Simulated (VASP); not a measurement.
MgHgO2:

```
Mg O Hg
1.0
     3.38785    0.00000    0.00000
     0.00000    3.38785    0.00000
     0.00000    0.00000    5.03950
Mg O Hg
1 2 1
Direct
  0.00000 0.00000 0.00000
  0.00000 0.50000 0.20232
  0.50000 0.00000 0.79768
  0.50000 0.50000 0.50000
```

Base run:

| Item | Value |
| --- | --- |
| Program | VASP 6.6.1 |
| Functional | PBE |
| Potentials or basis | VASP PAW PBE potentials, release 64 (Mg_sv, O, Hg_sv_GW) |
| Cutoff | 600 eV |
| k mesh | 6 × 6 × 4 |
| Occupations | fermi-dirac, width 0.02 eV |
| Spin | no spin polarisation |

Its results: pressure 3.9 GPa; largest force 0.047 eV/Å.

Question: The run is repeated on the same cell with these changes: potentials or basis from VASP PAW PBE potentials, release 64 (Mg_sv, O, Hg_sv_GW) to VASP PAW PBE potentials, release 64 (Mg, O, Hg); cutoff from 600 eV to 520 eV; further incar settings from ALGO = Normal; EDIFF = 1e-06; NBANDS = 29 to ALGO = Normal; EDIFF = 1e-06; NBANDS = 21; valence electrons from 42 to 26. What comes out?

Answer: Pressure 4.3 GPa; largest force 0.175 eV/Å.

Caveats: the cutoff is under 1.25 times the usual one of these potentials, so pressure, stress and relaxed cells hold a basis-set (Pulay) error (some runs).

A second look at the settings:

A setting needs another look in one of the VASP runs behind these results (MgHgO2, PBE, 6×6×4 mesh, Mg_sv Hg_sv_GW). ENCUT = 600 eV leaves little margin over the default cutoff (ENMAX) of the Mg_sv potential. An incomplete basis shows most in the stress, where it acts as a false pressure (Pulay stress), and so also in a relaxed cell. The usual choice for stresses is about 1.3 times the largest ENMAX.

So the calculation was run again with this line in the INCAR, and nothing else changed:

```
ENCUT = 650
```

|  | first run | second run |
| --- | --- | --- |
| pressure (GPa) | 3.86 | 3.65 |
| largest force on an atom (eV/Å) | 0.047 | 0.046 |

With the change the pressure falls by 0.21 GPa. As far as this setting goes, the second run's values are the better ones. The other settings and the input cell are as before, and weren't tested.

Both runs used VASP 6.6.1, the later one in a build with local bug fixes that don't change this comparison. The second took 33 s on one core of an Intel Xeon 6975P-C, on a shared host.

The runs were launched with:

```sh
mpirun -np 1 vasp_std > vasp.out
```
